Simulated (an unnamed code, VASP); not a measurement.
# WSe2: VASP beside the unnamed code

Aim: how closely do two programs agree when they are given the same cell, functional and k mesh? The cell is taken from a series of runs on this material, whose earlier steps may have relaxed, scaled, displaced or heated it; both programs get it as it stands.

Program: the unnamed code. Level of theory: plane waves, with VASP 6.6.1 beside it; G0W0 gap at PBEsol. Results are calculated unless marked as measured.

## Step 1: The starting structure

The cell holds 6 atoms: 4 Se and 2 W. Cell: a = 3.236 Å, b = 3.236 Å, c = 42.300 Å, α = 90.0°, β = 90.0°, γ = 120.0°. It derives from WSe2. Vacuum lies along c.

Structure file:

```
Se W
1.0
     3.23563    0.00000    0.00000
    -1.61782    2.80214    0.00000
     0.00000    0.00000   42.30000
Se W
4 2
Direct
  0.33333 0.66667 0.38686
  0.33333 0.66667 0.46633
  0.66667 0.33333 0.53367
  0.66667 0.33333 0.61314
  0.66667 0.33333 0.42659
  0.33333 0.66667 0.57341
```

## Step 2: VASP: G0W0 gap, PBEsol

Quasiparticle shifts depend on high empty states and on the cores, so they are the hardest test of two PAW sets.

Lines of VASP's logs that name or quote its potential files are left out.

The run reads the wave functions of an earlier VASP run, which isn't shown here.

File INCAR:

```
SYSTEM = WSe2
PREC = Accurate
ENCUT = 340
ISMEAR = 0
SIGMA = 0.01
LREAL = .FALSE.
GGA = PS
NBANDS = 230
LASPH = .TRUE.
ALGO = EVGW0
NELMGW = 1
ENCUTGW = 38
NOMEGA = 64
PRECFOCK = Fast
NBANDSGW = 34
LWAVE = .FALSE.
LCHARG = .FALSE.
```

File POSCAR:

```
WSe2
1.0
    3.2356349144      0.0000000000      0.0000000000
   -1.6178174572      2.8021420333      0.0000000000
    0.0000000000      0.0000000000     42.3000000000
Se W
4 2
Direct
    0.3333333333      0.6666666667      0.3868597119
    0.3333333333      0.6666666667      0.4663329842
    0.6666666667      0.3333333333      0.5336670158
    0.6666666667      0.3333333333      0.6131402881
    0.6666666667      0.3333333333      0.4265890927
    0.3333333333      0.6666666667      0.5734109073
```

File KPOINTS:

```
Automatic mesh
0
Gamma
6 6 1
0 0 0
```

The projector-augmented-wave data sets are Se_GW and W_sv_GW (PBE family, release 64).

Run with:

```
$ export OMP_NUM_THREADS=4
$ mpirun -np 1 vasp_std
```

Numbers of over 12 decimals in the logs are rounded to 6 here.

What it wrote:

```text
[banner, memory and clock lines left out]
running    1 mpi-ranks, on    1 nodes
 distrk:  each k-point on    1 cores,    1 groups
 distr:  one band on    1 cores,    1 groups
 Offloading initialized ...    1 GPUs detected
 POSCAR found type information on POSCAR SeW
 POSCAR found :  2 types and       6 ions
|                                                                             |
|               ----> ADVICE to this user running VASP <----                  |
|                                                                             |
|     You enforced a specific xc type in the INCAR file but a different       |
|     [... a line on the potential file left out ...]
|     I HOPE YOU KNOW WHAT YOU ARE DOING!                                     |
|                                                                             |

|                                                                             |
|           W    W    AA    RRRRR   N    N  II  N    N   GGGG   !!!           |
|           W    W   A  A   R    R  NN   N  II  NN   N  G    G  !!!           |
|           W    W  A    A  R    R  N N  N  II  N N  N  G       !!!           |
|           W WW W  AAAAAA  RRRRR   N  N N  II  N  N N  G  GGG   !            |
|           WW  WW  A    A  R   R   N   NN  II  N   NN  G    G                |
|           W    W  A    A  R    R  N    N  II  N    N   GGGG   !!!           |
|                                                                             |
|     The default for ENCUTGWSOFT is different in this version of VASP.       |
|     please manually set ENCUTGWSOFT =38 in the INCAR file.                  |
|                                                                             |

 LDA part: xc-table for (Slater+PW92), standard interpolation
 found WAVECAR, reading the header
 POSCAR, INCAR and KPOINTS ok, starting setup
 FFT: planning ... GRIDC
 FFT: planning ... GRID_SOFT
 FFT: planning ... GRID
 reading WAVECAR
 the WAVECAR file was read successfully
 initial charge from wavefunction

 The Fermi energy was updated, please check that it is located mid-gap
 values below the HOMO (VB) or above the LUMO (CB) will cause erroneous energies
 E-fermi :  -0.7302

 calculate exact exchange contribution
 the WAVEDER file was read successfully
|                                                                             |
|           W    W    AA    RRRRR   N    N  II  N    N   GGGG   !!!           |
|           W    W   A  A   R    R  NN   N  II  NN   N  G    G  !!!           |
|           W    W  A    A  R    R  N N  N  II  N N  N  G       !!!           |
|           W WW W  AAAAAA  RRRRR   N  N N  II  N  N N  G  GGG   !            |
|           WW  WW  A    A  R   R   N   NN  II  N   NN  G    G                |
|           W    W  A    A  R    R  N    N  II  N    N   GGGG   !!!           |
|                                                                             |
|     Automatic setting of frequency mesh for GW failed. Frequency mesh       |
|     properly not suitable for determining QP energies. Consider             |
|     increasing number of kpoints.                                           |
|                                                                             |

energies w=
    0.000    0.000    0.781    0.000    1.561    0.000    2.338    0.000
    3.110    0.000    3.876    0.000    4.635    0.000    5.386    0.000
    6.128    0.000    6.861    0.000    7.584    0.000    8.298    0.000
    9.002    0.000    9.697    0.000   10.384    0.000   11.063    0.000
   11.734    0.000   12.399    0.000   13.058    0.000   13.712    0.000
   14.363    0.000   15.012    0.000   15.660    0.000   16.308    0.000
   16.957    0.000   17.610    0.000   18.267    0.000   18.930    0.000
   19.601    0.000   20.281    0.000   20.973    0.000   21.679    0.000
   22.400    0.000   23.140    0.000   23.901    0.000   24.687    0.000
   25.499    0.000   26.343    0.000   27.222    0.000   28.141    0.000
   29.105    0.000   30.121    0.000   31.195    0.000   32.335    0.000
   33.550    0.000   34.852    0.000   36.254    0.000   37.770    0.000
   39.419    0.000   41.222    0.000   43.207    0.000   45.405    0.000
   47.859    0.000   50.618    0.000   53.748    0.000   57.333    0.000
   61.483    0.000   66.348    0.000   72.130    0.000   79.117    0.000
   87.729    0.000   98.602    0.000  112.749    0.000  131.890    0.000
 responsefunction array rank=     217
 LDA part: xc-table for (Slater+PW92), standard interpolation

 allocating  64 responsefunctions rank=   217
 shmem allocating  64 responsefunctions rank=   217
 response function shared by NCSHMEM nodes    1
 Doing            64  frequencies on each core in blocks of            64
NQ=   1    0.0000    0.0000    0.0000,
|.........|.........|.........|.........|.........|.........|.........|.........
 performed        491000 updates of chi_q(r,r)
 total number of BLAS operations        185.10 Gflops
NQ=   2    0.1667    0.0000    0.0000,
|.........|.........|.........|.........|.........|.........|.........|.........
 performed       1342000 updates of chi_q(r,r)
 total number of BLAS operations        505.72 Gflops
NQ=   3    0.3333    0.0000    0.0000,
|.........|.........|.........|.........|.........|.........|.........|.........
 performed       2193000 updates of chi_q(r,r)
 total number of BLAS operations        786.30 Gflops
NQ=   4    0.5000    0.0000    0.0000,
|.........|.........|.........|.........|.........|.........|.........|.........
 performed       2840000 updates of chi_q(r,r)
 total number of BLAS operations       1001.96 Gflops
NQ=   5    0.1667    0.1667    0.0000,
|.........|.........|.........|.........|.........|.........|.........|.........
 performed       3691000 updates of chi_q(r,r)
 total number of BLAS operations       1293.71 Gflops
NQ=   6    0.3333    0.1667    0.0000,
|.........|.........|.........|.........|.........|.........|.........|.........
 performed       4635000 updates of chi_q(r,r)
 total number of BLAS operations       1587.08 Gflops
NQ=   7    0.3333    0.3333    0.0000,
|.........|.........|.........|.........|.........|.........|.........|.........
 performed       5204000 updates of chi_q(r,r)
 total number of BLAS operations       1755.05 Gflops
 resolving degeneracies of screened two electron integrals

 calculate QP shifts <psi_nk| G(iteration)W_0 |psi_nk>: iteration 1
 entering main loop
```

Parts of OUTCAR (step 2):

```text
ion  position               nearest neighbor table
   1  0.333  0.667  0.387-   5 2.51   5 2.51   5 2.51
   2  0.333  0.667  0.466-   5 2.51   5 2.51   5 2.51
   3  0.667  0.333  0.534-   6 2.51   6 2.51   6 2.51
   4  0.667  0.333  0.613-   6 2.51   6 2.51   6 2.51
   5  0.667  0.333  0.427-   1 2.51   1 2.51   1 2.51   2 2.51   2 2.51   2 2.51
   6  0.333  0.667  0.573-   4 2.51   4 2.51   4 2.51   3 2.51   3 2.51   3 2.51

  LATTYP: Found a hexagonal cell.
 ALAT       =     3.2356349144
 C/A-ratio  =    13.0731683639

 Subroutine GETGRP returns: Found 12 space group operations
 (whereof 12 operations were pure point group operations)

The static configuration has the point symmetry D_3d.

 Found      7 irreducible k-points:

   k-points           NKPTS =      7   k-points in BZ     NKDIM =     36   number of bands    NBANDS=    230

   dimension x,y,z NGX =    20 NGY =   20 NGZ =  256
   dimension x,y,z NGXF=    40 NGYF=   40 NGZF=  512

   ENCUT  =  340.0 eV  24.99 Ry    5.00 a.u.   4.86  4.86 63.60*2*pi/ulx,y,z

   NELECT =      52.0000    total number of electrons

  energy-cutoff  :      340.00
  volume of cell :      383.52
      direct lattice vectors                 reciprocal lattice vectors
     3.235634914  0.000000000  0.000000000     0.309058354  0.178434924 -0.000000000
    -1.617817457  2.802142033  0.000000000     0.000000000  0.356869847  0.000000000
     0.000000000  0.000000000 42.300000000     0.000000000 -0.000000000  0.023640662

 k-points in reciprocal lattice and weights: Automatic mesh
   0.00000000  0.00000000  0.00000000       0.028
   0.16666667  0.00000000  0.00000000       0.167
   0.33333333  0.00000000  0.00000000       0.167
   0.50000000  0.00000000  0.00000000       0.083
   0.16666667  0.16666667  0.00000000       0.167
   0.33333333  0.16666667  0.00000000       0.333
   0.33333333  0.33333333  0.00000000       0.056

 E-fermi :  -0.7302

 QP shifts <psi_nk| G(iteration)W_0 |psi_nk>: iteration 1
 for sc-GW calculations column KS-energies equals QP-energies in previous step
 and V_xc(KS)=  KS-energies - (<T + V_ion + V_H > + <T+V_H+V_ion>^1  + <V_x>^1)
 k-point   1 :       0.0000    0.0000    0.0000
  band No.  KS-energies  QP-energies   sigma(KS)   V_xc(KS)     V^pw_x(r,r')   Z            occupation Imag(sigma)
    ...
     23      -2.6277      -2.3483     -14.6267     -14.9792     -16.3261       0.7924       2.0000       0.1478
     24      -2.6277      -2.3483     -14.6267     -14.9792     -16.3261       0.7924       2.0000       0.1478
     25      -2.2632      -2.0921     -13.5811     -13.7983     -14.9882       0.7879       2.0000       0.1454
     26      -1.2891      -0.9358     -14.1506     -14.5955     -15.2776       0.7940       2.0000       0.0924
     27       1.5267       2.7652     -12.6404     -14.1927      -9.8049       0.7979       0.0000      -0.1975
     28       1.5267       2.7652     -12.6404     -14.1927      -9.8049       0.7979       0.0000      -0.1975
     29       1.6133       2.8710     -12.5552     -14.1323      -9.6647       0.7975       0.0000      -0.2039
     30       1.6133       2.8710     -12.5552     -14.1323      -9.6647       0.7975       0.0000      -0.2039
    ...

 k-point   2 :       0.1667    0.0000    0.0000
  band No.  KS-energies  QP-energies   sigma(KS)   V_xc(KS)     V^pw_x(r,r')   Z            occupation Imag(sigma)
    ...
     23      -3.0040      -2.9832     -13.0793     -13.1054     -15.1722       0.7961       2.0000       0.1812
     24      -2.6799      -2.7234     -12.6659     -12.6113     -14.7180       0.7971       2.0000       0.1770
     25      -2.3113      -2.0958     -13.9093     -14.1836     -15.4072       0.7859       2.0000       0.1497
     26      -1.9608      -1.6673     -14.0139     -14.3846     -15.4010       0.7919       2.0000       0.1246
     27       0.5395       1.6451     -12.1317     -13.5132      -9.4029       0.8003       0.0000      -0.1726
     28       0.8395       1.9798     -12.2243     -13.6522      -9.4147       0.7987       0.0000      -0.1899
     29       1.0928       2.3584     -12.7731     -14.3526      -9.7481       0.8012       0.0000      -0.1906
     30       1.1504       2.3450     -12.7144     -14.2174     -10.0028       0.7948       0.0000      -0.1936
    ...

 k-point   3 :       0.3333    0.0000    0.0000
  band No.  KS-energies  QP-energies   sigma(KS)   V_xc(KS)     V^pw_x(r,r')   Z            occupation Imag(sigma)
    ...
     23      -2.9698      -2.8205     -13.5793     -13.7693     -15.3356       0.7864       2.0000       0.1884
     24      -2.7741      -2.5799     -13.7798     -14.0263     -15.5086       0.7877       2.0000       0.1739
     25      -2.7007      -2.6021     -13.4845     -13.6087     -15.5713       0.7938       2.0000       0.1782
     26      -2.5618      -2.4298     -13.6217     -13.7875     -15.6376       0.7961       2.0000       0.1689
     27       0.4422       1.5883     -12.8903     -14.3335      -9.9630       0.7941       0.0000      -0.1828
     28       0.8245       2.1083     -13.9025     -15.5357     -10.9456       0.7861       0.0000      -0.2002
     29       0.8749       2.0483     -12.8509     -14.3316      -9.8136       0.7925       0.0000      -0.2082
     30       0.9801       2.2804     -13.9196     -15.5746     -10.9323       0.7857       0.0000      -0.2098
    ...

 k-point   4 :       0.5000    0.0000    0.0000
  band No.  KS-energies  QP-energies   sigma(KS)   V_xc(KS)     V^pw_x(r,r')   Z            occupation Imag(sigma)
    ...
     23      -2.6825      -2.6437     -12.9977     -13.0465     -14.7802       0.7949       2.0000       0.1678
     24      -2.5782      -2.4656     -13.3497     -13.4916     -15.0637       0.7933       2.0000       0.1611
     25      -2.4471      -2.4061     -12.9180     -12.9692     -14.9662       0.8007       2.0000       0.1655
     26      -2.2202      -2.1415     -13.0439     -13.1421     -15.0242       0.8015       2.0000       0.1540
     27       1.1039       2.5111     -15.0686     -16.8801     -11.7446       0.7769       0.0000      -0.2398
     28       1.1360       2.5444     -15.0497     -16.8630     -11.7069       0.7768       0.0000      -0.2431
     29       1.2211       2.4353     -13.2754     -14.8151      -9.9441       0.7886       0.0000      -0.2406
     30       1.5317       2.8362     -14.0468     -15.7139     -10.5873       0.7824       0.0000      -0.2729
    ...

[... 3 further parts left out ...]
```

This run has no spin polarisation, so a moment on W, if there is one, isn't seen.

## Going back to the frequency grid

One thing was left open. The log of VASP's run of step 2 says:

```text
 -----------------------------------------------------------------------------
|                                                                             |
|           W    W    AA    RRRRR   N    N  II  N    N   GGGG   !!!           |
|           W    W   A  A   R    R  NN   N  II  NN   N  G    G  !!!           |
|           W    W  A    A  R    R  N N  N  II  N N  N  G       !!!           |
|           W WW W  AAAAAA  RRRRR   N  N N  II  N  N N  G  GGG   !            |
|           WW  WW  A    A  R   R   N   NN  II  N   NN  G    G                |
|           W    W  A    A  R    R  N    N  II  N    N   GGGG   !!!           |
|                                                                             |
|     Automatic setting of frequency mesh for GW failed. Frequency mesh       |
|     properly not suitable for determining QP energies. Consider             |
|     increasing number of kpoints.                                           |
|                                                                             |
 -----------------------------------------------------------------------------
```

NOMEGA = 64 has to cover frequencies up to 132 eV, and near 10 eV its points are 0.69 eV apart. Its first step, 0.78 eV, is too large beside a starting gap of 1.12 eV. The warning suggests more k points, but the grid itself can be refined on the same mesh. Unless CSHIFT is set, fewer frequencies also mean a wider broadening of the response, and a wide broadening shifts the quasiparticle levels.

The rerun takes more frequencies, sets the end of the grid's dense part (OMEGAMAX), and fixes CSHIFT so that grid and broadening can be tested one at a time. After a fresh ground state and empty bands, the GW step runs with these changes:

```diff
-NOMEGA = 64
+NOMEGA = 384
+MAXMEM = 1400
+OMEGAMAX = 30
+CSHIFT = 0.2
```

MAXMEM only caps each rank's memory. Started by `mpirun -np 23 vasp_std`, it gives these band edges in OUTCAR:

```text
 k-point   1 :       0.0000    0.0000    0.0000
  band No.  KS-energies  QP-energies   sigma(KS)   V_xc(KS)     V^pw_x(r,r')   Z            occupation Imag(sigma)
    ...
     26      -1.2891      -0.8479     -14.0421     -14.5955     -15.2776       0.7973       2.0000       0.0136
    ...
 k-point   5 :       0.1667    0.1667    0.0000
  band No.  KS-energies  QP-energies   sigma(KS)   V_xc(KS)     V^pw_x(r,r')   Z            occupation Imag(sigma)
    ...
     27      -0.1714       0.7568     -12.4656     -13.6301      -9.7670       0.7971       0.0000      -0.0244
```

One finer run alone wouldn't show convergence, so it is part of a series:

| run | NOMEGA | OMEGAMAX (eV) | CSHIFT (eV) | spacing near 10 eV (eV) | grid warning | gap (eV) |
| --- | --- | --- | --- | --- | --- | --- |
| first run | 64 | default | default | 0.69 | yes | 1.816 |
| the same again | 64 | default | default | 0.69 | yes | 1.816 |
| test | 192 | 30 | 0.4 | 0.28 | no | 1.631 |
| test | 192 | 30 | 0.2 | 0.28 | no | 1.600 |
| rerun | 384 | 30 | 0.2 | 0.14 | no | 1.605 |

Doubling the grid from 192 to 384 points moves the gap by 5 meV, and the warning is gone. Halving the broadening from 0.4 to 0.2 eV moves it by 31 meV. The rerun is thus converged in the frequency integration to about 0.03 eV. The first run was on 1 × NVIDIA H100 80GB HBM3 (shared with other runs) with 1 MPI rank × 4 threads of AMD EPYC 7R13 (Zen 3), shared host. The new runs used another build of VASP 6.6.1, on 23 MPI ranks of AMD EPYC (Zen 3) in a virtual machine, shared host.

The quasiparticle gap on this mesh is 1.60 eV, not 1.82 eV: the first grid put it 0.21 eV (13 %) too high. The smallest direct gap goes from 2.69 to 2.49 eV. Any other number that rests on VASP's first quasiparticle levels is still that of the coarse grid. The reruns keep the bands, response cutoff and k mesh of the first, so they say nothing about convergence in those.

[end of part 1 of 2]

[Lines on the potential files, build, host, timing and source positions are cut from VASP's logs without a mark.]

[Logs are printed without paths, hosts, clocks, repeated set-up lines and the standing remarks that a program may print on its own settings, such as how far it seeks lower states.]

[Hosts, paths, dates, database ids (printed as entryN), source tags and the programs' standing remarks are cut or masked in the printed files.]
